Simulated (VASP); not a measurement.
# NaH4 (P6/mmm) in VASP: notebook

The runs below take NaH4 through single point, relaxation of cell and atoms, with PBE.

All numbers are computed with VASP 6.6.1; they aren't measurements. Logs are shortened: lines on timing, memory, paths and dates and some standing lists are left out, and cuts for length are marked.

**1. The cell of the first run**

Symmetry: P6/mmm, No. 191, hexagonal system. Conventional cell: a = 2.915 Å, b = 2.915 Å, c = 6.738 Å, α = 90.00°, β = 90.00°, γ = 120.00°. Na (site symmetry 6/mmm) has 12 H at 2.23 Å and 6 Na at 2.92 Å within 3.0 Å. H (site symmetry 3m) has 3 H at 1.68 Å and 3 Na at 2.23 Å within 2.3 Å.

**2. Single point, PBE (atoms taken out)**

File INCAR:

```
PREC = Accurate
ENCUT = 500
EDIFF = 1E-6
ISMEAR = 0
SIGMA = 0.1
LREAL = F
LASPH = T
NELM = 120
ALGO = Normal
ISIF = 2
LWAVE = F
LCHARG = T
GGA = PE
LELF = T
LVHAR = T
NBANDS = 14
GGA_COMPAT = F
```

File KPOINTS:

```
Automatic mesh
0
Gamma
  6 6 4
```

File POSCAR:

```
NaH4
1.0
    2.9151609386     -0.0000000025      0.0000000000
   -1.4575804672      2.5246034302      0.0000000000
    0.0000000000      0.0000000000      6.7384897090
Na H
1 4
Direct
    0.0000000000      0.0000000000      0.0000000000
    0.3333333333      0.6666666667      0.2166446127
    0.3333333333      0.6666666667      0.7833553873
    0.6666666667      0.3333333333      0.2166446127
    0.6666666667      0.3333333333      0.7833553873
```

Potentials or basis: VASP PAW PBE potentials, release 64 (Na_pv, H).

Launch:

```sh
$ cat potpaw_PBE.64/Na_pv/POTCAR potpaw_PBE.64/H/POTCAR > POTCAR
$ mpirun -np 1 vasp_std > vasp.out
```

OUTCAR:

```text
PREC = Accurate
   ENCUT = 500
   EDIFF = 1E-6
   ISMEAR = 0
   LREAL = F
   LASPH = T
   NELM = 120
   ISIF = 2
   GGA = PE

 ion  position               nearest neighbor table
   1  0.000  0.000  0.000-
   2  0.333  0.667  0.217-
   3  0.333  0.667  0.783-
   4  0.667  0.333  0.217-
   5  0.667  0.333  0.783-

  LATTYP: Found a hexagonal cell.
 ALAT       =     2.9151609386
 C/A-ratio  =     2.3115326567

  Lattice vectors:

 A1 = (   2.9151609386,  -0.0000000025,   0.0000000000)
 A2 = (  -1.4575804672,   2.5246034302,   0.0000000000)
 A3 = (   0.0000000000,   0.0000000000,   6.7384897090)

Analysis of symmetry for initial positions (statically):
=====================================================================
 Subroutine PRICEL returns:
 Original cell was already a primitive cell.

 Routine SETGRP: Setting up the symmetry group for a
 hexagonal supercell.

 Subroutine GETGRP returns: Found 24 space group operations
 (whereof 24 operations were pure point group operations)
 out of a pool of 24 trial point group operations.

The static configuration has the point symmetry D_6h.

Analysis of symmetry for dynamics (positions and initial velocities):
=====================================================================
 Subroutine PRICEL returns:
 Original cell was already a primitive cell.

 Routine SETGRP: Setting up the symmetry group for a
 hexagonal supercell.

 Subroutine GETGRP returns: Found 24 space group operations
 (whereof 24 operations were pure point group operations)
 out of a pool of 24 trial point group operations.

The dynamic configuration has the point symmetry D_6h.

 Subroutine INISYM returns: Found 24 space group operations
 (whereof 24 operations are pure point group operations),
 and found     1 'primitive' translations

----------------------------------------------------------------------------------------

                                     Primitive cell

  volume of cell :      49.5928

  direct lattice vectors                    reciprocal lattice vectors
     2.915160939 -0.000000003  0.000000000     0.343034234  0.198050907  0.000000000
[... 96 lines left out ...]
   POTIM  = 0.5000    time-step for ionic-motion
   TEBEG  =    0.0;   TEEND  =   0.0 temperature during run
   PSTRESS=    0.0 pullay stress
   NELECT =      11.0000    total number of electrons
   NUPDOWN=      -1.0000    fix difference up-down
   EMIN   =  10.00;   EMAX   =-10.00  energy-range for DOS
   EFERMI =   0.00;   METHOD = LEGACY
   ISMEAR =     0;   SIGMA  =   0.10  broadening in eV -4-tet -1-fermi 0-gaus
   EFERMI_NEDOS =   21; number of points for ismear=-14 and -15
   IALGO  =     38    algorithm
   IMIX   =      4    mixing-type and parameters
     AMIX     =   0.40;   BMIX     =  1.00
     AMIX_MAG =   1.60;   BMIX_MAG =  1.00
  volume/ion in A,a.u.               =       9.92        66.93
  Fermi-wavevector in a.u.,A,eV,Ry     =   0.990983  1.872687 13.361571  0.982048
  Thomas-Fermi vector in A             =   2.122692
   LORBIT       =      0    0 simple, 1 ext, 2 COOP (PROOUT), +10 PAW based schemes
   GGA     = PE    functional components
   LHFCALC =     F    Hartree Fock is set to
   AEXX    =    0.0000 exact exchange contribution
   IVDW    =     0    specifies the selected vdW correction
   LEPSILON=     F    determine dielectric tensor
   LRPA    =     F    only Hartree local field effects (RPA)
 non-spin polarized calculation
 Gauss-broadening in eV      SIGMA  =   0.10
  energy-cutoff  :      500.00
  volume of cell :       49.59
 maximum number of plane-waves:      1285
 NGX is ok and might be reduce to    24
   NGX = 11   NGY = 11   NGZ = 25

 number of electron      10.9999993 magnetization

 Free energy of the ion-electron system (eV)
  ---------------------------------------------------
  ext. energy  EPLUGINS =         0.00000000
  ---------------------------------------------------
  free energy    TOTEN  =       -11.03648958 eV

  energy without entropy =      -11.02965847  energy(sigma->0) =      -11.03307402

 E-fermi :  -1.1585     XC(G=0):  -7.2588

 val. band max:       -1.2263719030   @ k =   0.3333   0.1667   0.5000
 cond. band min:      -0.9353497929   @ k =   0.5000   0.0000   0.5000
 fundamental gap:      0.2910221101
 Fermi energy:        -1.1585494120

 k-point     1 :       0.0000    0.0000    0.0000
  band No.  band energies     occupation
      1     -24.3304      2.00000
      2     -24.2334      2.00000
      3     -24.2334      2.00000
      4      -8.8024      2.00000
      5      -7.4645      2.00000
      6       1.1763      0.00000
      7       6.0518      0.00000
      8       6.5871      0.00000
      9       7.3023      0.00000
     10       8.7666      0.00000
     11      14.7456      0.00000
     12      14.7456      0.00000
     13      17.8370      0.00000
     14      18.2929      0.00000
[... 326 lines left out ...]
      1     -24.4457      2.00000
      2     -24.4457      2.00000
      3     -24.2486      2.00000
      4      -2.9868      2.00000
      5      -2.9868      2.00000
      6      -2.3442      2.00000
      7      -2.3442      2.00000
      8       5.0998      0.00000
      9       5.8892      0.00000
     10       8.6624      0.00000
     11       8.6624      0.00000
     12      10.8677      0.00000
     13      10.8677      0.00000
     14      13.2739      0.00000

------------------------ aborting loop because EDIFF is reached ----------------------------------------

  FORCE on cell =-STRESS in cart. coord.  units (eV):
  Direction    XX          YY          ZZ          XY          YZ          ZX
  --------------------------------------------------------------------------------------
  -------------------------------------------------------------------------------------
  Total       -0.1585826     -0.1585826      0.0247688      0.0000000     -0.0000000      0.0000000
  in kB       -5.1232761     -5.1232761      0.8001990      0.0000000     -0.0000000      0.0000000
  external PRESSURE =      -3.1487844 kB  Pullay stress =       0.0000000 kB

 VOLUME and BASIS-vectors are now :
 -----------------------------------------------------------------------------
  energy-cutoff  :      500.00
  volume of cell :       49.59
      direct lattice vectors                 reciprocal lattice vectors
     2.915160939 -0.000000003  0.000000000     0.343034234  0.198050907  0.000000000
    -1.457580467  2.524603430  0.000000000     0.000000000  0.396101815  0.000000000
     0.000000000  0.000000000  6.738489709     0.000000000  0.000000000  0.148401206

 POSITION                                       TOTAL-FORCE (eV/Angst)
 -----------------------------------------------------------------------------------
      0.00000      0.00000      0.00000         0.000000      0.000000      0.000000
      0.00000      1.68307      1.45986         0.000000      0.000000      0.020827
      0.00000      1.68307      5.27863        -0.000000     -0.000000     -0.020827
      1.45758      0.84153      1.45986         0.000000     -0.000000      0.020827
      1.45758      0.84153      5.27863        -0.000000      0.000000     -0.020827
 -----------------------------------------------------------------------------------
    total drift:                                0.000000      0.000000      0.000000

  FREE ENERGIE OF THE ION-ELECTRON SYSTEM (eV)
  ---------------------------------------------------
  free  energy   TOTEN  =       -11.0364895804 eV

  energy  without entropy=      -11.0296584673  energy(sigma->0) =      -11.03307402
```

stdout:

```text
POSCAR found type information on POSCAR NaH
 POSCAR found :  2 types and       5 ions
 scaLAPACK will be used
 LDA part: xc-table for (Slater+PW92), standard interpolation
 POSCAR, INCAR and KPOINTS ok, starting setup
 FFT: planning ... GRIDC
 FFT: planning ... GRID_SOFT
 FFT: planning ... GRID
 WAVECAR not read
 entering main loop
```

Wall time 11 s (1 thread of AMD EPYC 7R13 (Zen 3), shared host); peak memory 0.13 GiB.

Results:

* Free energy: -11.0365 eV
* Pressure: -0.3 GPa
* Largest force: 0.021 eV/Å
* Band gap on the k mesh: zero (an odd number of electrons rules out a gap without spin polarisation)

Forces in eV/Å, atoms in the order of the input:
```
Na   0.000  0.000  0.000
H    0.000  0.000  0.021
H    0.000  0.000 -0.021
H    0.000  0.000  0.021
H    0.000  0.000 -0.021
```

Stress tensor (GPa, compression positive):
```
-0.51  0.00  0.00
 0.00 -0.51  0.00
 0.00  0.00  0.08
```

Caveat: the k points lie up to 0.41 Å⁻¹ apart, too coarse for converged energies and pressures of a metal; the cell differs from its parent crystal (atoms taken out).

**3. Single point, PBE (atoms taken out)**

File INCAR:

```
  PREC = Accurate
  ENCUT = 500
  EDIFF = 1E-6
  ISMEAR = 0
  SIGMA = 0.1
  LREAL = F
  LASPH = T
  NELM = 120
  ALGO = Normal
  ISIF = 2
  LWAVE = F
  LCHARG = F
  GGA = PE
  NBANDS = 14
  GGA_COMPAT = F
```

File KPOINTS:

```
regular mesh
0
Gamma
  6 6 4
```

File POSCAR:

```
NaH4
1.0
    3.4215189900      0.0000000000      0.0000000000
   -1.7107594900      2.9631223600      0.0000000000
    0.0000000000      0.0000000000      7.3904810100
Na H
1 4
Direct
    0.0000000000      0.0000000000      0.0000000000
    0.3333333300      0.6666666700      0.2500000000
    0.3333333300      0.6666666700      0.7500000000
    0.6666666700      0.3333333300      0.2500000000
    0.6666666700      0.3333333300      0.7500000000
```

Potentials or basis: VASP PAW PBE potentials, release 64 (Na_pv, H).

Launch:

```sh
$ cat potpaw_PBE.64/Na_pv/POTCAR potpaw_PBE.64/H/POTCAR > POTCAR
$ mpirun -np 1 vasp_std > vasp.out
```

OUTCAR:

```text
PREC = Accurate
   ENCUT = 500
   EDIFF = 1E-6
   ISMEAR = 0
   LREAL = F
   LASPH = T
   NELM = 120
   ISIF = 2
   GGA = PE

 ion  position               nearest neighbor table
   1  0.000  0.000  0.000-
   2  0.333  0.667  0.250-
   3  0.333  0.667  0.750-
   4  0.667  0.333  0.250-
   5  0.667  0.333  0.750-

  LATTYP: Found a hexagonal cell.
 ALAT       =     3.4215189900
 C/A-ratio  =     2.1599999975

  Lattice vectors:

 A1 = (   3.4215189900,   0.0000000000,   0.0000000000)
 A2 = (  -1.7107594900,   2.9631223600,   0.0000000000)
 A3 = (   0.0000000000,   0.0000000000,   7.3904810100)

Analysis of symmetry for initial positions (statically):
=====================================================================
 Subroutine PRICEL returns:
 Original cell was already a primitive cell.

 Routine SETGRP: Setting up the symmetry group for a
 hexagonal supercell.

 Subroutine GETGRP returns: Found 24 space group operations
 (whereof 24 operations were pure point group operations)
 out of a pool of 24 trial point group operations.

The static configuration has the point symmetry D_6h.

Analysis of symmetry for dynamics (positions and initial velocities):
=====================================================================
 Subroutine PRICEL returns:
 Original cell was already a primitive cell.

 Routine SETGRP: Setting up the symmetry group for a
 hexagonal supercell.

 Subroutine GETGRP returns: Found 24 space group operations
 (whereof 24 operations were pure point group operations)
 out of a pool of 24 trial point group operations.

The dynamic configuration has the point symmetry D_6h.

 Subroutine INISYM returns: Found 24 space group operations
 (whereof 24 operations are pure point group operations),
 and found     1 'primitive' translations

----------------------------------------------------------------------------------------

                                     Primitive cell

  volume of cell :      74.9275

  direct lattice vectors                    reciprocal lattice vectors
     3.421518990  0.000000000  0.000000000     0.292267850  0.168740922  0.000000000
    -1.710759490  2.963122360  0.000000000     0.000000000  0.337481845  0.000000000
     0.000000000  0.000000000  7.390481010     0.000000000  0.000000000  0.135309190

  length of vectors
     3.421518990  3.421518983  7.390481010     0.337481844  0.337481845  0.135309190

  position of ions in fractional coordinates (direct lattice)
     0.000000000  0.000000000  0.000000000
     0.333333330  0.666666670  0.250000000
     0.333333330  0.666666670  0.750000000
     0.666666670  0.333333330  0.250000000
     0.666666670  0.333333330  0.750000000

  ion indices of the primitive-cell ions
   primitive index   ion index
                 1           1
                 2           2
                 3           3
                 4           4
                 5           5

----------------------------------------------------------------------------------------

 KPOINTS: regular mesh
[... 47 lines left out ...]
   number of dos      NEDOS =    301   number of ions     NIONS =      5
   total plane-waves  NPLWV =  42336
   dimension x,y,z NGX =    28 NGY =   28 NGZ =   54
   dimension x,y,z NGXF=    56 NGYF=   56 NGZF=  108
   ions per type =               1   4
   NGX,Y,Z   is equivalent  to a cutoff of  13.60, 13.60, 12.15 a.u.
   NGXF,Y,Z  is equivalent  to a cutoff of  27.21, 27.21, 24.29 a.u.
 SYSTEM =  unknown system
   PREC   = accura    normal or accurate (medium, high low for compatibility)
   ISTART =      0    job   : 0-new  1-cont  2-samecut
   ICHARG =      2    charge: 1-file 2-atom 10-const
   ISPIN  =      1    spin polarized calculation?
   LNONCOLLINEAR =      F non collinear calculations
   LSORBIT =      F    spin-orbit coupling
   LASPH  =      T    aspherical Exc in radial PAW
   ENCUT  =  500.0 eV  36.75 Ry    6.06 a.u.   6.24  6.24 13.47*2*pi/ulx,y,z
   NELM   =    120;   NELMIN=  2; NELMDL= -5     # of ELM steps
   EDIFF  = 0.1E-05   stopping-criterion for ELM
   LREAL  =      F    real-space projection
   EDIFFG = 0.1E-04   stopping-criterion for IOM
   NSW    =      0    number of steps for IOM
   IBRION =     -1    ionic relax: 0-MD 1-quasi-New 2-CG
   NFREE  =      0    steps in history (QN), initial steepest desc. (CG)
   ISIF   =      2    stress and relaxation
   ISYM   =      2    0-nonsym 1-usesym 2-fastsym
   POTIM  = 0.5000    time-step for ionic-motion
   TEBEG  =    0.0;   TEEND  =   0.0 temperature during run
   PSTRESS=    0.0 pullay stress
   NELECT =      11.0000    total number of electrons
   NUPDOWN=      -1.0000    fix difference up-down
   EMIN   =  10.00;   EMAX   =-10.00  energy-range for DOS
   EFERMI =   0.00;   METHOD = LEGACY
   ISMEAR =     0;   SIGMA  =   0.10  broadening in eV -4-tet -1-fermi 0-gaus
   EFERMI_NEDOS =   21; number of points for ismear=-14 and -15
   IALGO  =     38    algorithm
   IMIX   =      4    mixing-type and parameters
     AMIX     =   0.40;   BMIX     =  1.00
     AMIX_MAG =   1.60;   BMIX_MAG =  1.00
  volume/ion in A,a.u.               =      14.99       101.13
  Fermi-wavevector in a.u.,A,eV,Ry     =   0.863625  1.632015 10.147885  0.745849
  Thomas-Fermi vector in A             =   1.981603
   LORBIT       =      0    0 simple, 1 ext, 2 COOP (PROOUT), +10 PAW based schemes
   GGA     = PE    functional components
   LHFCALC =     F    Hartree Fock is set to
   AEXX    =    0.0000 exact exchange contribution
   IVDW    =     0    specifies the selected vdW correction
   LEPSILON=     F    determine dielectric tensor
   LRPA    =     F    only Hartree local field effects (RPA)
 non-spin polarized calculation
 Gauss-broadening in eV      SIGMA  =   0.10
  energy-cutoff  :      500.00
  volume of cell :       74.93
 maximum number of plane-waves:      1923
 NGX is ok and might be reduce to    28
   NGX = 13   NGY = 13   NGZ = 27

 number of electron      11.0000003 magnetization

 Free energy of the ion-electron system (eV)
  ---------------------------------------------------
  ext. energy  EPLUGINS =         0.00000000
  ---------------------------------------------------
  free energy    TOTEN  =        -9.94180328 eV

  energy without entropy =       -9.93077193  energy(sigma->0) =       -9.93628760

 E-fermi :  -2.4032     XC(G=0):  -6.3117

 val. band max:       -2.4159126745   @ k =   0.5000   0.0000   0.5000
 cond. band min:      -2.3182345181   @ k =   0.5000   0.0000   0.2500
 fundamental gap:      0.0976781563
 Fermi energy:        -2.4031837941

 k-point     1 :       0.0000    0.0000    0.0000
  band No.  band energies     occupation
      1     -26.2091      2.00000
      2     -26.2091      2.00000
      3     -26.1633      2.00000
      4      -7.7561      2.00000
      5      -6.9056      2.00000
      6      -0.4833      0.00000
      7       1.9341      0.00000
      8       2.1577      0.00000
      9       5.2155      0.00000
     10       6.3966      0.00000
     11      10.3584      0.00000
     12      10.3584      0.00000
     13      11.8635      0.00000
     14      12.0292      0.00000
[... 326 lines left out ...]
      1     -26.2543      2.00000
      2     -26.2543      2.00000
      3     -26.1511      2.00000
      4      -3.7007      2.00000
      5      -3.7007      2.00000
      6      -3.4222      2.00000
      7      -3.4222      2.00000
      8       2.6415      0.00000
      9       3.5873      0.00000
     10       4.6278      0.00000
     11       4.6278      0.00000
     12       7.9028      0.00000
     13       7.9028      0.00000
     14       9.6927      0.00000

------------------------ aborting loop because EDIFF is reached ----------------------------------------

  FORCE on cell =-STRESS in cart. coord.  units (eV):
  Direction    XX          YY          ZZ          XY          YZ          ZX
  --------------------------------------------------------------------------------------
  -------------------------------------------------------------------------------------
  Total       -3.5592722     -3.5592722     -3.2938320     -0.0000000      0.0000000     -0.0000000
  in kB      -76.1080398    -76.1080395    -70.4321235     -0.0000001      0.0000000     -0.0000000
  external PRESSURE =     -74.2160676 kB  Pullay stress =       0.0000000 kB

 VOLUME and BASIS-vectors are now :
 -----------------------------------------------------------------------------
  energy-cutoff  :      500.00
  volume of cell :       74.93
      direct lattice vectors                 reciprocal lattice vectors
     3.421518990  0.000000000  0.000000000     0.292267850  0.168740922  0.000000000
    -1.710759490  2.963122360  0.000000000     0.000000000  0.337481845  0.000000000
     0.000000000  0.000000000  7.390481010     0.000000000  0.000000000  0.135309190

 POSITION                                       TOTAL-FORCE (eV/Angst)
 -----------------------------------------------------------------------------------
      0.00000      0.00000      0.00000        -0.000000      0.000000     -0.000000
     -0.00000      1.97541      1.84762         0.000000     -0.000000     -0.419568
     -0.00000      1.97541      5.54286         0.000000     -0.000000      0.419568
      1.71076      0.98771      1.84762        -0.000000      0.000000     -0.419568
      1.71076      0.98771      5.54286        -0.000000      0.000000      0.419568
 -----------------------------------------------------------------------------------
    total drift:                                0.000000      0.000000      0.000000

  FREE ENERGIE OF THE ION-ELECTRON SYSTEM (eV)
  ---------------------------------------------------
  free  energy   TOTEN  =        -9.9418032789 eV

  energy  without entropy=       -9.9307719306  energy(sigma->0) =       -9.93628760
```

Wall time 14 s (1 thread of AMD EPYC 7R13 (Zen 3), shared host); peak memory 0.16 GiB.

What came out:

```
Free energy            : -9.9418 eV
Pressure               : -7.4 GPa
Largest force          : 0.420 eV/Å
Band gap on the k mesh : zero (an odd number of electrons rules out a gap without spin polarisation)
```

Forces in eV/Å, atoms in the order of the input:
```
Na   0.000  0.000  0.000
H    0.000  0.000 -0.420
H    0.000  0.000  0.420
H    0.000  0.000 -0.420
H    0.000  0.000  0.420
```

Stress tensor (GPa, compression positive):
```
-7.61  0.00  0.00
 0.00 -7.61  0.00
 0.00  0.00 -7.04
```

Caveat: the cell differs from its parent crystal (atoms taken out); the cell stands under tension.

(Continued in part 2 of 2.)

The «fundamental gap» in VASP's log is the distance between the sampled levels on either side of the Fermi energy, which even a metal has on a finite mesh.
